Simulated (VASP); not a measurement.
# MgTe in VASP: a series of runs

MgTe is run at these levels: LDA; tasks: single point.

Program: VASP 6.6.1. These are calculated values, not measurements. Logs are shortened: lines on timing, memory, paths and dates and some standing lists are left out, and cuts for length are marked.

### Step 1. The cell of the first run

The cell holds a slab with vacuum, 4 atoms: a = 4.204 Å, b = 4.204 Å, c = 11.148 Å, α = 90.00°, β = 90.00°, γ = 60.00°.

### Step 2. Single point, LDA

Contents of INCAR:

```
  ALGO = Normal
  DIPOL = 0.5 0.5 0.500
  EDIFF = 1E-6
  ENCUT = 520
  GGA = CA
  GGA_COMPAT = F
  IDIPOL = 3
  ISIF = 2
  ISMEAR = -1
  LASPH = T
  LCHARG = T
  LDIPOL = T
  LELF = T
  LREAL = F
  LVACPOTAV = T
  LVHAR = T
  LWAVE = F
  NBANDS = 16
  NELM = 120
  NELMDL = -8
  PREC = Accurate
  SIGMA = 0.1
```

Contents of KPOINTS:

```
k-points
0
Gamma
  4 4 1
```

Contents of POSCAR:

```
MgTe
1.0
    4.2036013217      0.0000000000      0.0000000000
    2.1018006609      3.6404255320      0.0000000000
    0.0000000000      0.0000000000     11.1483391602
Mg Te
2 2
Direct
    0.0000000000      0.0000000000      0.2690983793
    0.6666666667      0.6666666667      0.5769672069
    0.3333333333      0.3333333333      0.4230327931
    0.0000000000      0.0000000000      0.7309016207
```

Potentials or basis: VASP PAW LDA potentials, release 64 (Mg, Te).

Run with:

```
$ cat potpaw_LDA.64/Mg/POTCAR potpaw_LDA.64/Te/POTCAR > POTCAR
$ mpirun -np 1 vasp_std > vasp.out
```

OUTCAR:

```text
EDIFF = 1E-6
   ENCUT = 520
   GGA = CA
   ISIF = 2
   ISMEAR = -1
   LASPH = T
   LREAL = F
   NELM = 120
   NELMDL = -8
   PREC = Accurate

 ion  position               nearest neighbor table
   1  0.000  0.000  0.269-   3 2.97   3 2.97   3 2.97
   2  0.667  0.667  0.577-   3 2.97   3 2.97   4 2.97   4 2.97   4 2.97   3 2.97
   3  0.333  0.333  0.423-   2 2.97   2 2.97   1 2.97   1 2.97   1 2.97   2 2.97
   4  0.000  0.000  0.731-   2 2.97   2 2.97   2 2.97

  LATTYP: Found a hexagonal cell.
 ALAT       =     4.2036013217
 C/A-ratio  =     2.6520924100

  Lattice vectors:

 A1 = (  -2.1018006609,  -3.6404255320,   0.0000000000)
 A2 = (   4.2036013217,   0.0000000000,   0.0000000000)
 A3 = (   0.0000000000,   0.0000000000,  11.1483391602)

Analysis of symmetry for initial positions (statically):
=====================================================================
 Subroutine PRICEL returns:
 Original cell was already a primitive cell.

 Routine SETGRP: Setting up the symmetry group for a
 hexagonal supercell.

 Subroutine GETGRP returns: Found  6 space group operations
 (whereof  6 operations were pure point group operations)
 out of a pool of 24 trial point group operations.

The static configuration has the point symmetry C_3v.

Analysis of symmetry for dynamics (positions and initial velocities):
=====================================================================
 Subroutine PRICEL returns:
 Original cell was already a primitive cell.

 Routine SETGRP: Setting up the symmetry group for a
 hexagonal supercell.

 Subroutine GETGRP returns: Found  6 space group operations
 (whereof  6 operations were pure point group operations)
 out of a pool of 24 trial point group operations.

The dynamic configuration has the point symmetry C_3v.

 Subroutine INISYM returns: Found  6 space group operations
 (whereof  6 operations are pure point group operations),
 and found     1 'primitive' translations

----------------------------------------------------------------------------------------

                                     Primitive cell

  volume of cell :     170.6019

  direct lattice vectors                    reciprocal lattice vectors
     4.203601322  0.000000000  0.000000000     0.237891256 -0.137346581  0.000000000
     2.101800661  3.640425532  0.000000000     0.000000000  0.274693162  0.000000000
     0.000000000  0.000000000 11.148339160     0.000000000  0.000000000  0.089699460

  length of vectors
     4.203601322  4.203601322 11.148339160     0.274693162  0.274693162  0.089699460

  position of ions in fractional coordinates (direct lattice)
     0.000000000  0.000000000  0.269098379
     0.666666667  0.666666667  0.576967207
     0.333333333  0.333333333  0.423032793
     0.000000000  0.000000000  0.730901621

  ion indices of the primitive-cell ions
   primitive index   ion index
                 1           1
                 2           2
                 3           3
                 4           4

----------------------------------------------------------------------------------------

 KPOINTS: k-points

Automatic generation of k-mesh.
 Grid dimensions read from file:
 generate k-points for:    4    4    1

 Generating k-lattice:

  Cartesian coordinates                     Fractional coordinates (reciprocal lattice)
     0.059472814 -0.034336645  0.000000000     0.250000000  0.000000000  0.000000000
     0.000000000  0.068673290  0.000000000     0.000000000  0.250000000  0.000000000
     0.000000000  0.000000000  0.089699460     0.000000000  0.000000000  1.000000000

  Length of vectors
     0.068673290  0.068673290  0.089699460

  Shift w.r.t. Gamma in fractional coordinates (k-lattice)
     0.000000000  0.000000000  0.000000000

 Subroutine IBZKPT returns following result:
 ===========================================

 Found      4 irreducible k-points:

 Following reciprocal coordinates:
            Coordinates               Weight
  0.000000  0.000000  0.000000      1.000000
  0.250000 -0.000000  0.000000      6.000000
  0.500000 -0.000000  0.000000      3.000000
  0.500000  0.250000  0.000000      6.000000
   k-points           NKPTS =      4   k-points in BZ     NKDIM =      4   number of bands    NBANDS=     16
   number of dos      NEDOS =    301   number of ions     NIONS =      4
   total plane-waves  NPLWV =  86016
   dimension x,y,z NGX =    32 NGY =   32 NGZ =   84
   dimension x,y,z NGXF=    64 NGYF=   64 NGZF=  168
   ions per type =               2   2
   NGX,Y,Z   is equivalent  to a cutoff of  12.66, 12.66, 12.53 a.u.
   NGXF,Y,Z  is equivalent  to a cutoff of  25.31, 25.31, 25.05 a.u.
 SYSTEM =  unknown system
   PREC   = accura    normal or accurate (medium, high low for compatibility)
   ISTART =      0    job   : 0-new  1-cont  2-samecut
   ICHARG =      2    charge: 1-file 2-atom 10-const
   ISPIN  =      1    spin polarized calculation?
   LNONCOLLINEAR =      F non collinear calculations
   LSORBIT =      F    spin-orbit coupling
   LASPH  =      T    aspherical Exc in radial PAW
   ENCUT  =  520.0 eV  38.22 Ry    6.18 a.u.   7.82  7.82 20.73*2*pi/ulx,y,z
   NELM   =    120;   NELMIN=  2; NELMDL= -8     # of ELM steps
   EDIFF  = 0.1E-05   stopping-criterion for ELM
   LREAL  =      F    real-space projection
   EDIFFG = 0.1E-04   stopping-criterion for IOM
   NSW    =      0    number of steps for IOM
   IBRION =     -1    ionic relax: 0-MD 1-quasi-New 2-CG
   NFREE  =      0    steps in history (QN), initial steepest desc. (CG)
   ISIF   =      2    stress and relaxation
   ISYM   =      2    0-nonsym 1-usesym 2-fastsym
   POTIM  = 0.5000    time-step for ionic-motion
   TEBEG  =    0.0;   TEEND  =   0.0 temperature during run
   PSTRESS=    0.0 pullay stress
   NELECT =      16.0000    total number of electrons
   NUPDOWN=      -1.0000    fix difference up-down
   EMIN   =  10.00;   EMAX   =-10.00  energy-range for DOS
   EFERMI =   0.00;   METHOD = LEGACY
   ISMEAR =    -1;   SIGMA  =   0.10  broadening in eV -4-tet -1-fermi 0-gaus
   EFERMI_NEDOS =   21; number of points for ismear=-14 and -15
   IALGO  =     38    algorithm
   IMIX   =      4    mixing-type and parameters
     AMIX     =   0.40;   BMIX     =  1.00
     AMIX_MAG =   1.60;   BMIX_MAG =  1.00
  volume/ion in A,a.u.               =      42.65       287.82
  Fermi-wavevector in a.u.,A,eV,Ry     =   0.743795  1.405570  7.527175  0.553232
  Thomas-Fermi vector in A             =   1.838996
   LORBIT       =      0    0 simple, 1 ext, 2 COOP (PROOUT), +10 PAW based schemes
   GGA     = CA    functional components
   LHFCALC =     F    Hartree Fock is set to
   AEXX    =    0.0000 exact exchange contribution
   IVDW    =     0    specifies the selected vdW correction
   LEPSILON=     F    determine dielectric tensor
   LRPA    =     F    only Hartree local field effects (RPA)
 non-spin polarized calculation
  energy-cutoff  :      520.00
  volume of cell :      170.60
 maximum number of plane-waves:      4602
 NGX is ok and might be reduce to    32
   NGX = 15   NGY = 15   NGZ = 41

 number of electron      16.0000000 magnetization

 dipolmoment           0.000000      0.000000      0.224223 electrons x Angstroem

 Free energy of the ion-electron system (eV)
  ---------------------------------------------------
  ext. energy  EPLUGINS =         0.00000000
  ---------------------------------------------------
  free energy    TOTEN  =       -11.91244308 eV

  energy without entropy =      -11.76920047  energy(sigma->0) =      -11.84082177

 E-fermi :   1.2743     XC(G=0):  -7.0781

 val. band max:        1.2620003692   @ k =   0.2500  -0.0000   0.0000
 cond. band min:       1.2934801698   @ k =   0.2500  -0.0000   0.0000
 fundamental gap:      0.0314798006
 Fermi energy:         1.2743320812

 k-point     1 :       0.0000    0.0000    0.0000
  band No.  band energies     occupation
      1     -10.5439      2.00000
      2      -9.0556      2.00000
      3      -3.2998      2.00000
      4      -0.5633      2.00000
      5       0.2038      1.99996
      6       0.2038      1.99996
      7       1.0023      1.87642
      8       1.6762      0.03530
      9       1.6762      0.03530
     10       3.7205      0.00000
     11       5.3207      0.00000
     12       5.6916      0.00000
     13       5.6916      0.00000
     14       5.7075      0.00000
     15       7.5148      0.00000
     16       7.5213      0.00000

 k-point     2 :       0.2500   -0.0000    0.0000
  band No.  band energies     occupation
      1     -10.1858      2.00000
      2      -8.7778      2.00000
      3      -2.8202      2.00000
      4      -2.2417      2.00000
      5      -0.3803      2.00000
      6      -0.3548      2.00000
      7       0.2230      1.99995
      8       1.2620      1.06158
      9       1.2935      0.90455
     10       3.4478      0.00000
     11       4.5964      0.00000
     12       5.6613      0.00000
     13       6.1077      0.00000
     14       6.1916      0.00000
     15       6.8163      0.00000
     16       7.2071      0.00000

 k-point     3 :       0.5000   -0.0000    0.0000
  band No.  band energies     occupation
      1      -9.7302      2.00000
      2      -8.4599      2.00000
      3      -3.7166      2.00000
      4      -2.2872      2.00000
      5      -1.1738      2.00000
      6      -0.8154      2.00000
      7       0.1974      1.99996
      8       0.9031      1.95232
      9       1.3261      0.74658
     10       2.9712      0.00000
     11       3.3429      0.00000
     12       4.9497      0.00000
     13       5.6887      0.00000
     14       5.7054      0.00000
     15       6.0675      0.00000
     16       7.3068      0.00000

 k-point     4 :       0.5000    0.2500    0.0000
  band No.  band energies     occupation
      1      -9.7419      2.00000
      2      -8.4596      2.00000
      3      -3.1857      2.00000
      4      -2.3123      2.00000
      5      -1.9041      2.00000
      6      -0.8787      2.00000
      7      -0.1027      2.00000
      8       0.4575      1.99943
      9       1.7026      0.02724
     10       3.2657      0.00000
     11       3.9847      0.00000
     12       5.4037      0.00000
     13       5.4114      0.00000
     14       6.6856      0.00000
     15       6.9878      0.00000
     16       7.0581      0.00000

------------------------ aborting loop because EDIFF is reached ----------------------------------------

  FORCE on cell =-STRESS in cart. coord.  units (eV):
  Direction    XX          YY          ZZ          XY          YZ          ZX
  --------------------------------------------------------------------------------------
  -------------------------------------------------------------------------------------
  Total       -2.8763893     -2.8763893     -2.4027824     -0.0000000      0.0000000     -0.0000000
  in kB      -27.0130983    -27.0130983    -22.5653040     -0.0000000      0.0000000     -0.0000000
  external PRESSURE =     -25.5305002 kB  Pullay stress =       0.0000000 kB

 VOLUME and BASIS-vectors are now :
 -----------------------------------------------------------------------------
  energy-cutoff  :      520.00
  volume of cell :      170.60
      direct lattice vectors                 reciprocal lattice vectors
     4.203601322  0.000000000  0.000000000     0.237891256 -0.137346581  0.000000000
     2.101800661  3.640425532  0.000000000     0.000000000  0.274693162  0.000000000
     0.000000000  0.000000000 11.148339160     0.000000000  0.000000000  0.089699460

 POSITION                                       TOTAL-FORCE (eV/Angst)
 -----------------------------------------------------------------------------------
      0.00000      0.00000      3.00000         0.000000      0.000000      0.835738
      4.20360      2.42695      6.43223         0.000000      0.000000      0.821536
      2.10180      1.21348      4.71611        -0.000000      0.000000     -1.005318
      0.00000      0.00000      8.14834        -0.000000     -0.000000     -0.651956
 -----------------------------------------------------------------------------------
    total drift:                                0.000000      0.000000      0.081513

  FREE ENERGIE OF THE ION-ELECTRON SYSTEM (eV)
  ---------------------------------------------------
  free  energy   TOTEN  =       -11.9124430802 eV

  energy  without entropy=      -11.7692004668  energy(sigma->0) =      -11.84082177
```

It took 14 s on 1 thread of AMD EPYC 9R14 (Zen 4), shared host; peak memory 0.18 GiB.

Results:

| Quantity | Value |
| --- | --- |
| Free energy | -11.9124 eV |
| Largest force | 1.005 eV/Å |
| Band gap on the k mesh | zero (band 8 reaches 1.68 eV, above the bottom of band 9 at 1.29 eV) |

Forces in eV/Å, atoms in the order of the input:
```
Mg   0.000  0.000  0.836
Mg   0.000  0.000  0.822
Te   0.000  0.000 -1.005
Te   0.000  0.000 -0.652
```

Caveat: the k points lie up to 0.43 Å⁻¹ apart; spin-orbit coupling is left out, which moves the levels of the heavy elements.

(Part 1 of 3 ends here.)

The «fundamental gap» in VASP's log is the distance between the sampled levels on either side of the Fermi energy, which even a metal has on a finite mesh.

Follow-up:

The output of one of the VASP runs behind these results (MgTe, LDA, 4×4×1 mesh) holds a warning:

```
The minimum charge density times volume of the cell along the axis
of the dipole correction is larger 1E-1, which could mean that your
workfunction is not accurate as there is no field free region in
your cell. Please consider either increasing the size of your cell
along the dipole correction (vacuum dimension) or perhaps
increasing the precision of your calculation.
```

The vacuum is too thin. The density hasn't died away where the dipole correction puts its step in the potential, so the correction isn't reliable.

The run was repeated with 8 Å more vacuum around the slab, and nothing else changed.

The warning no longer appears.

|  | first run | second run |
| --- | --- | --- |
| dipole moment along the normal (e·Å) | 0.224 | 0.192 |
| energy per atom, σ → 0 (eV) | -2.9602 | -2.9586 |
| largest force on an atom (eV/Å) | 1.005 | 0.998 |

With the change the dipole moment falls by 0.032 e·Å. As far as this setting goes, the second run's values are the better ones. The other settings are as before, and weren't tested. A separate warning, that VASP found no points to average the vacuum level over, does appear in the second run's output, so the level should be checked against the potential. The second run is a new one, and none of those above.

Both runs used VASP 6.6.1, the later one in a build with local bug fixes that don't change this comparison. The second took 49 s on one core of an Intel Xeon Platinum 8375C, on a shared host.
